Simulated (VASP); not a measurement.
# A VASP study of InSe (AM05): structure first, properties next

Aim: relax InSe, then compute properties on the relaxed cell. The steps: relaxing cell and atoms (AM05), second relaxation, single point with fields (AM05), band structure (AM05), density of states (AM05), zone-centre phonons (AM05), optical spectrum (AM05), core levels (AM05), bands along the symmetry lines (AM05 + SOC), bands along the symmetry lines (HSE06), bands along the symmetry lines (TB-mBJ) and relaxing the atoms (AM05), changed input. The start is a computed cell from the Materials Project.

Main program and level: VASP 6.6.1; AM05; plane waves and PAW (In_d, Se), in the first sound run; inputs show where later runs differ.

### Step 1. Set-up

Before any relaxation, the start is as follows. Symmetry: P-6m2, No. 187, hexagonal system. The conventional cell has a = 4.047 Å, b = 4.047 Å, c = 18.052 Å, α = 90.00°, β = 90.00°, γ = 120.00°. Nearest to In lie 3 Se at 2.65 Å and 1 In at 2.79 Å. Nearest to Se lie 3 In at 2.65 Å. Se has 3 In at 2.65 Å nearest. Farther neighbours and most contacts between anions are not listed.

Coordinates:

```
In Se
1.0
     4.04733    0.00000    0.00000
    -2.02366    3.50509    0.00000
     0.00000    0.00000   18.05206
In Se
4 4
Direct
  0.00000 0.00000 0.57739
  0.00000 0.00000 0.42261
  0.33333 0.66667 0.92261
  0.33333 0.66667 0.07739
  0.66667 0.33333 0.85300
  0.66667 0.33333 0.14700
  0.33333 0.66667 0.64702
  0.33333 0.66667 0.35298
```

### Step 2. Relaxing cell and atoms (AM05)

Properties are meant for the cell that this level of theory prefers, so cell and atoms are relaxed first (ISIF = 3) until forces and stress are small; EDIFFG sets the threshold. AM05 is built from the electron gas and the surface model, and does well on lattice constants.

Contents of INCAR:

```
SYSTEM = InSe
PREC = Accurate
ENCUT = 400
EDIFF = 1E-06
NELM = 100
ISMEAR = 0
SIGMA = 0.05
LREAL = .FALSE.
ALGO = Normal
GGA = AM
NBANDS = 47
LORBIT = 11
LWAVE = .FALSE.
LCHARG = .FALSE.
KPAR = 4
IBRION = 2
NSW = 60
ISIF = 3
EDIFFG = -0.01
```

Contents of POSCAR:

```
InSe
1.0
    4.0473293151      0.0000000000      0.0000000000
   -2.0236646576      3.5050900044      0.0000000000
    0.0000000000      0.0000000000     18.0520649100
In Se
4 4
Direct
    0.0000000000      0.0000000000      0.5773936800
    0.0000000000      0.0000000000      0.4226063200
    0.3333333300      0.6666666700      0.9226095100
    0.3333333300      0.6666666700      0.0773904900
    0.6666666700      0.3333333300      0.8530000700
    0.6666666700      0.3333333300      0.1469999300
    0.3333333300      0.6666666700      0.6470157200
    0.3333333300      0.6666666700      0.3529842800
```

Contents of KPOINTS:

```
Automatic mesh
0
Gamma
6 6 2
0 0 0
```

The projector-augmented-wave data sets are In_d and Se (PBE family, release 64).

Command:

```
mpirun -np 4 vasp_std
```

Log:

```text
[banner, memory and clock lines left out]
running    4 mpi-ranks, on    1 nodes
 distrk:  each k-point on    1 cores,    4 groups
 distr:  one band on    1 cores,    1 groups

 POSCAR found type information on POSCAR InSe
 POSCAR found :  2 types and       8 ions
|                                                                             |
|               ----> ADVICE to this user running VASP <----                  |
|                                                                             |
|     You enforced a specific xc type in the INCAR file but a different       |
|     [... a line on the potential file left out ...]
|     I HOPE YOU KNOW WHAT YOU ARE DOING!                                     |
|                                                                             |

 LDA part: xc-table for (Slater+PW92), standard interpolation
 POSCAR, INCAR and KPOINTS ok, starting setup
 FFT: planning ... GRIDC
 FFT: planning ... GRID_SOFT
 FFT: planning ... GRID
 WAVECAR not read
 entering main loop
       N       E                     dE             d eps       ncg     rms          rms(c)
DAV:   1     0.707297424779E+03    0.70730E+03   -0.29486E+04  1316   0.146E+03
DAV:   2     0.733089510338E+02   -0.63399E+03   -0.61513E+03  1332   0.409E+02
DAV:   3    -0.240423448607E+02   -0.97351E+02   -0.94820E+02  1633   0.180E+02
DAV:   4    -0.299023812305E+02   -0.58600E+01   -0.58263E+01  1545   0.452E+01
DAV:   5    -0.301218223363E+02   -0.21944E+00   -0.21938E+00  1663   0.862E+00    0.945E+00
DAV:   6    -0.292293105096E+02    0.89251E+00   -0.15307E+00  1747   0.166E+01    0.544E+00
DAV:   7    -0.291942073382E+02    0.35103E-01   -0.99647E-01  1925   0.583E+00    0.134E+00
DAV:   8    -0.291878641502E+02    0.63432E-02   -0.10595E-01  1937   0.324E+00    0.933E-01
DAV:   9    -0.291912601043E+02   -0.33960E-02   -0.17867E-02  1541   0.546E-01    0.340E-01
DAV:  10    -0.291920271921E+02   -0.76709E-03   -0.18468E-03  2081   0.373E-01    0.183E-01
DAV:  11    -0.291926427149E+02   -0.61552E-03   -0.14029E-03  1595   0.212E-01    0.558E-02
DAV:  12    -0.291926281553E+02    0.14560E-04   -0.93219E-05  1946   0.788E-02    0.431E-02
DAV:  13    -0.291926611637E+02   -0.33008E-04   -0.48441E-05  1685   0.332E-02    0.165E-02
DAV:  14    -0.291926633430E+02   -0.21793E-05   -0.66803E-06  1544   0.299E-02    0.548E-03
DAV:  15    -0.291926644112E+02   -0.10682E-05   -0.21394E-06  1148   0.698E-03    0.143E-03
DAV:  16    -0.291926645545E+02   -0.14324E-06   -0.41771E-07  1024   0.684E-03
   1 F= -.29192665E+02 E0= -.29192665E+02  d E =-.291927E+02
 curvature:   0.00 expect dE= 0.000E+00 dE for cont linesearch  0.000E+00
 trial: gam= 0.00000 g(F)=  0.511E-03 g(S)=  0.473E-02 ort = 0.000E+00 (trialstep = 0.100E+01)
 search vector abs. value=  0.524E-02
 bond charge predicted
       N       E                     dE             d eps       ncg     rms          rms(c)
DAV:   1    -0.292445696636E+02   -0.51905E-01   -0.14765E+00  1716   0.137E+01    0.154E+00
DAV:   2    -0.292025646964E+02    0.42005E-01   -0.13143E-01  1729   0.462E+00    0.517E-01
DAV:   3    -0.291956608035E+02    0.69039E-02   -0.23738E-02  1816   0.176E+00    0.281E-01
DAV:   4    -0.291955081918E+02    0.15261E-03   -0.20211E-03  1613   0.240E-01    0.161E-01
DAV:   5    -0.291952865094E+02    0.22168E-03   -0.44990E-04  1801   0.269E-01    0.790E-02
DAV:   6    -0.291952828706E+02    0.36388E-05   -0.11067E-04  1732   0.621E-02    0.319E-02
DAV:   7    -0.291952853836E+02   -0.25130E-05   -0.13807E-05  1696   0.310E-02    0.154E-02
DAV:   8    -0.291952855327E+02   -0.14903E-06   -0.21408E-06  1049   0.147E-02
   2 F= -.29195286E+02 E0= -.29195286E+02  d E =-.262098E-02
[... from here on, the cycles between the ionic steps are left out ...]
   3 F= -.29195286E+02 E0= -.29195286E+02  d E =-.262166E-02
   4 F= -.29196395E+02 E0= -.29196395E+02  d E =-.110911E-02
   5 F= -.29196568E+02 E0= -.29196568E+02  d E =-.128157E-02
   6 F= -.29196771E+02 E0= -.29196771E+02  d E =-.202923E-03
   7 F= -.29196783E+02 E0= -.29196783E+02  d E =-.215713E-03
   8 F= -.29196884E+02 E0= -.29196884E+02  d E =-.100288E-03
   9 F= -.29197033E+02 E0= -.29197033E+02  d E =-.249249E-03
  10 F= -.29197032E+02 E0= -.29197032E+02  d E =-.248136E-03
  11 F= -.29197079E+02 E0= -.29197079E+02  d E =-.295386E-03
  12 F= -.29197104E+02 E0= -.29197104E+02  d E =-.255205E-04
  13 F= -.29197180E+02 E0= -.29197180E+02  d E =-.101476E-03
  14 F= -.29197345E+02 E0= -.29197345E+02  d E =-.266181E-03
  15 F= -.29197637E+02 E0= -.29197637E+02  d E =-.558510E-03
  16 F= -.29198195E+02 E0= -.29198195E+02  d E =-.111568E-02
  17 F= -.29199193E+02 E0= -.29199193E+02  d E =-.211411E-02
  18 F= -.29200619E+02 E0= -.29200619E+02  d E =-.353986E-02
  19 F= -.29201528E+02 E0= -.29201528E+02  d E =-.444958E-02
  20 F= -.29201752E+02 E0= -.29201752E+02  d E =-.223587E-03
  21 F= -.29201772E+02 E0= -.29201772E+02  d E =-.243750E-03
 curvature: -21.43 expect dE=-0.160E-02 dE for cont linesearch -0.417E-08
 trial: gam=-0.02809 g(F)=  0.523E-04 g(S)=  0.224E-04 ort = 0.302E-05 (trialstep = 0.587E+00)
 search vector abs. value=  0.111E-03
 bond charge predicted
       N       E                     dE             d eps       ncg     rms          rms(c)
DAV:   1    -0.292018154071E+02   -0.43862E-04   -0.83490E-03  1610   0.436E-01    0.475E-02
DAV:   2    -0.292018175079E+02   -0.21008E-05   -0.33544E-04  1947   0.129E-01    0.198E-02
DAV:   3    -0.292018110200E+02    0.64879E-05   -0.24487E-05  1864   0.371E-02    0.140E-02
DAV:   4    -0.292018082159E+02    0.28041E-05   -0.35720E-06  1234   0.176E-02    0.452E-03
DAV:   5    -0.292018079269E+02    0.28903E-06   -0.20977E-06  1042   0.888E-03
  22 F= -.29201808E+02 E0= -.29201808E+02  d E =-.357188E-04
 trial-energy change:   -0.000036  1 .order   -0.000036   -0.000044   -0.000027
 step:   1.5568(harm=  1.5568)  dis= 0.00158  next Energy=   -29.201830 (dE=-0.581E-04)
 reached required accuracy - stopping structural energy minimisation
```

It took 4.8 min on 4 MPI ranks of Intel Xeon 6975P-C (Granite Rapids), shared host; peak memory 1.4 GiB; 19 min of CPU time.

The logs omit lines about the potential files and the build; timing stands in the text.

Parts of OUTCAR (step 2):

```text
ion  position               nearest neighbor table
   1  0.000  0.000  0.577-   7 2.65   7 2.65   7 2.65   2 2.79
   2  0.000  0.000  0.423-   8 2.65   8 2.65   8 2.65   1 2.79
   3  0.333  0.667  0.923-   5 2.65   5 2.65   5 2.65   4 2.79
   4  0.333  0.667  0.077-   6 2.65   6 2.65   6 2.65   3 2.79
   5  0.667  0.333  0.853-   3 2.65   3 2.65   3 2.65
   6  0.667  0.333  0.147-   4 2.65   4 2.65   4 2.65
   7  0.333  0.667  0.647-   1 2.65   1 2.65   1 2.65
   8  0.333  0.667  0.353-   2 2.65   2 2.65   2 2.65

  LATTYP: Found a hexagonal cell.
 ALAT       =     4.0473293151
 C/A-ratio  =     4.4602411874

 Subroutine GETGRP returns: Found 12 space group operations
 (whereof 12 operations were pure point group operations)

The static configuration has the point symmetry D_3h.

 Found     14 irreducible k-points:

   k-points           NKPTS =     14   k-points in BZ     NKDIM =     14   number of bands    NBANDS=     47

   dimension x,y,z NGX =    28 NGY =   28 NGZ =  120
   dimension x,y,z NGXF=    56 NGYF=   56 NGZF=  240

   ENCUT  =  400.0 eV  29.40 Ry    5.42 a.u.   6.60  6.60 29.44*2*pi/ulx,y,z

   NELECT =      76.0000    total number of electrons

 k-points in reciprocal lattice and weights: Automatic mesh
   0.00000000  0.00000000  0.00000000       0.014
   0.16666667  0.00000000  0.00000000       0.083
   0.33333333  0.00000000  0.00000000       0.083
   0.50000000  0.00000000  0.00000000       0.042
   0.16666667  0.16666667  0.00000000       0.083
   0.33333333  0.16666667  0.00000000       0.167
   0.33333333  0.33333333  0.00000000       0.028
   0.00000000  0.00000000  0.50000000       0.014
   0.16666667  0.00000000  0.50000000       0.083
[...]
0.33333333  0.16666667  0.50000000       0.167
   0.33333333  0.33333333  0.50000000       0.028

 average (electrostatic) potential at core
       1 -97.9584       2 -97.9584       3 -97.9558       4 -97.9558       5 -54.9276
       6 -54.9276       7 -54.9306       8 -54.9306

 E-fermi :   2.6908

 k-point     1 :       0.0000    0.0000    0.0000
  band No.  band energies     occupation
    ...
     34       1.7314      2.00000
     35       1.7511      2.00000
     36       1.7511      2.00000
     37       1.8443      2.00000
     38       2.4633      2.00000
     39       3.5354      0.00000
     40       4.0792      0.00000
     41       4.9335      0.00000
     42       4.9821      0.00000
     43       7.1896      0.00000
    ...

 k-point     2 :       0.1667    0.0000    0.0000
  band No.  band energies     occupation
    ...
     34       1.3626      2.00000
     35       1.4488      2.00000
     36       1.4779      2.00000
     37       2.0272      2.00000
     38       2.4101      2.00000
     39       4.6006      0.00000
     40       4.8770      0.00000
     41       5.5924      0.00000
     42       5.6924      0.00000
     43       6.5466      0.00000
    ...

 k-point     3 :       0.3333    0.0000    0.0000
  band No.  band energies     occupation
    ...
     34       0.8416      2.00000
     35       0.9734      2.00000
     36       1.0095      2.00000
     37       1.7983      2.00000
     38       1.8872      2.00000
     39       4.5618      0.00000
     40       4.7666      0.00000
     41       4.8253      0.00000
     42       4.8771      0.00000
     43       6.6937      0.00000
    ...

  Total        0.0255841      0.0255841     -0.0248081     -0.0000000      0.0000000     -0.0000000
  in kB        0.1543086      0.1543086     -0.1496284     -0.0000000      0.0000000     -0.0000000
  external PRESSURE =       0.0529963 kB  Pullay stress =       0.0000000 kB

  energy-cutoff  :      400.00
  volume of cell :      265.64
      direct lattice vectors                 reciprocal lattice vectors
     4.021327082  0.000000000  0.000000000     0.248674127  0.143572074 -0.000000000
    -2.010663541  3.482571410 -0.000000000    -0.000000000  0.287144148 -0.000000000
    -0.000000000  0.000000000 18.967955532    -0.000000000  0.000000000  0.052720495

 POSITION                                       TOTAL-FORCE (eV/Angst)
 -----------------------------------------------------------------------------------
     -0.00000      0.00000     10.87348         0.000000      0.000000      0.008616
     -0.00000      0.00000      8.09447         0.000000      0.000000     -0.008616
     -0.00000      2.32171     17.57774        -0.000000      0.000000     -0.007076
     -0.00000      2.32171      1.39022        -0.000000      0.000000      0.007076
      2.01066      1.16086     16.30608        -0.000000     -0.000000      0.007466
      2.01066      1.16086      2.66187        -0.000000     -0.000000     -0.007466
     -0.00000      2.32171     12.14429         0.000000      0.000000     -0.001204
     -0.00000      2.32171      6.82367         0.000000      0.000000      0.001204
 -----------------------------------------------------------------------------------
    total drift:                                0.000017     -0.000010      0.000000

  FREE ENERGIE OF THE ION-ELECTRON SYSTEM (eV)
  ---------------------------------------------------
  free  energy   TOTEN  =       -29.2018079269 eV

  energy  without entropy=      -29.2018079269  energy(sigma->0) =      -29.20180793

 reached required accuracy - stopping structural energy minimisation

 total charge
# of ion       s       p       d       tot
------------------------------------------
    1        0.859   0.672   9.886  11.417
    2        0.859   0.672   9.886  11.417
    3        0.859   0.672   9.886  11.416
    4        0.859   0.672   9.886  11.416
    5        1.470   2.336   0.022   3.828
    6        1.470   2.336   0.022   3.828
    7        1.470   2.337   0.022   3.828
    8        1.470   2.337   0.022   3.828
--------------------------------------------------
tot          9.315  12.034  39.628  60.978

[... 3 further parts left out ...]
```

CONTCAR:

```
InSe
   1.00000000000000
     4.0213270820775486    0.0000000000003771    0.0000000000000000
    -2.0106635410881277    3.4825714100464298   -0.0000000000000000
    -0.0000000000000000    0.0000000000000000   18.9679555319610564
  In              Se
     4     4
Direct
     0.0000000000000000    0.0000000000000000    0.5732554029847290
     0.0000000000000000    0.0000000000000000    0.4267445970152708
     0.3333333300000021    0.6666666699999979    0.9267071333363529
     0.3333333300000021    0.6666666699999979    0.0732928666636471
     0.6666666699999979    0.3333333300000021    0.8596646465228036
     0.6666666699999979    0.3333333300000021    0.1403353534771964
     0.3333333300000021    0.6666666699999979    0.6402529058914846
     0.3333333300000021    0.6666666699999979    0.3597470941085154
```

The gap is read on the k-mesh alone, so it is an upper bound where the band edges lie off the mesh. The bonds form layers, held to each other by dispersion, which AM05 lacks, so the spacing between them is unreliable. The PAW data sets were made with PBE, which is usual practice but a small mismatch for other functionals. The run keeps the 12 symmetry operations of its start, so it cannot find a distortion of lower symmetry.

Step by step:

| step | energy less that of the first step (eV) | largest force (eV/Å) | pressure (GPa) | volume (Å³) |
| --- | --- | --- | --- | --- |
| 1 | 0.0000 | 0.0508 | -0.29 | 256.09 |
| 2 | -0.0026 | 0.0665 | 0.08 | 253.92 |
| 3 | -0.0026 | 0.0674 | 0.07 | 253.96 |
| 4 | -0.0037 | 0.0148 | 0.04 | 253.81 |
| 5 | -0.0039 | 0.0133 | 0.01 | 253.73 |
| 6 | -0.0041 | 0.0154 | 0.03 | 253.81 |
| 7 | -0.0041 | 0.0164 | 0.02 | 253.84 |
| 8 | -0.0042 | 0.0213 | -0.01 | 254.06 |
| 9 | -0.0044 | 0.0317 | -0.06 | 254.56 |
| 10 | -0.0044 | 0.0527 | -0.15 | 255.55 |
| 11 | -0.0044 | 0.0409 | -0.11 | 254.99 |
| 12 | -0.0044 | 0.0409 | -0.11 | 255.02 |
| 13 | -0.0045 | 0.0404 | -0.09 | 255.08 |
| 14 | -0.0047 | 0.0396 | -0.09 | 255.22 |
| 15 | -0.0050 | 0.0381 | -0.09 | 255.49 |
| 16 | -0.0055 | 0.0351 | -0.07 | 256.03 |
| 17 | -0.0065 | 0.0297 | -0.05 | 257.10 |
| 18 | -0.0080 | 0.0166 | 0.00 | 259.25 |
| 19 | -0.0089 | 0.0209 | 0.13 | 263.53 |
| 20 | -0.0091 | 0.0084 | 0.05 | 264.96 |
| 21 | -0.0091 | 0.0149 | 0.02 | 265.60 |
| 22 | -0.0091 | 0.0086 | 0.01 | 265.64 |

| conventional cell, symmetrised | before | after | change |
| --- | --- | --- | --- |
| a (Å) | 4.047 | 4.021 | -0.6 % |
| b (Å) | 4.047 | 4.021 | -0.6 % |
| c (Å) | 18.052 | 18.968 | +5.1 % |
| volume (Å³/atom) | 32.01 | 33.20 | +3.7 % |

The atoms that moved most (Å, as changes of fractional coordinates times the final cell):

| atom | dx | dy | dz | length |
| --- | --- | --- | --- | --- |
| Se8 | 0.000 | 0.000 | 0.128 | 0.128 |
| Se7 | 0.000 | 0.000 | -0.128 | 0.128 |
| Se5 | 0.000 | 0.000 | 0.126 | 0.126 |
| Se6 | 0.000 | 0.000 | -0.126 | 0.126 |
| In1 | 0.000 | 0.000 | -0.078 | 0.078 |
| In2 | 0.000 | 0.000 | 0.078 | 0.078 |
| In3 | 0.000 | 0.000 | 0.078 | 0.078 |
| In4 | 0.000 | 0.000 | -0.078 | 0.078 |

The relaxed structure:

```xyz
8
Lattice="4.0213 0.0000 0.0000 -2.0107 3.4826 0.0000 0.0000 0.0000 18.9680" Properties=species:S:1:pos:R:3 pbc="T T T"
In    0.0000    0.0000   10.8735
In    0.0000    0.0000    8.0945
In    0.0000    2.3217   17.5777
In    0.0000    2.3217    1.3902
Se    2.0107    1.1609   16.3061
Se    2.0107    1.1609    2.6619
Se    0.0000    2.3217   12.1443
Se    0.0000    2.3217    6.8237
```

Numbers from this step:

* electrons: 76
* bands: 47
* irreducible k-points: 14
* symmetry operations: 12
* free energy (TOTEN): -29.20 eV
* Fermi energy: 2.691 eV
* pressure: 0.005300 GPa
* metallic: no
* valence top at k: 0, 0, 0
* conduction bottom at k: 0, 0, 0
* least direct gap at k: 0, 0, 0
* SCF cycles over all ionic steps: 154
* gap on the k-mesh: 1.072 eV
* least direct gap on the k-mesh: 1.072 eV

It ends with a largest force of 0.009 eV/Å and a pressure of 0.01 GPa.

(Part 1 of 10 ends here.)

[Lines on the potential files, build, host, timing and source positions are cut from VASP's logs without a mark.]

[Logs are printed without paths, hosts, clocks, repeated set-up lines and the standing remarks that a program may print on its own settings, such as how far it seeks lower states.]

[Hosts, paths, dates, database ids (printed as entryN), source tags and the programs' standing remarks are cut or masked in the printed files.]

[In band tables of VASP the shares of atoms and orbitals are scaled to a sum of 1 inside the atoms' spheres.]
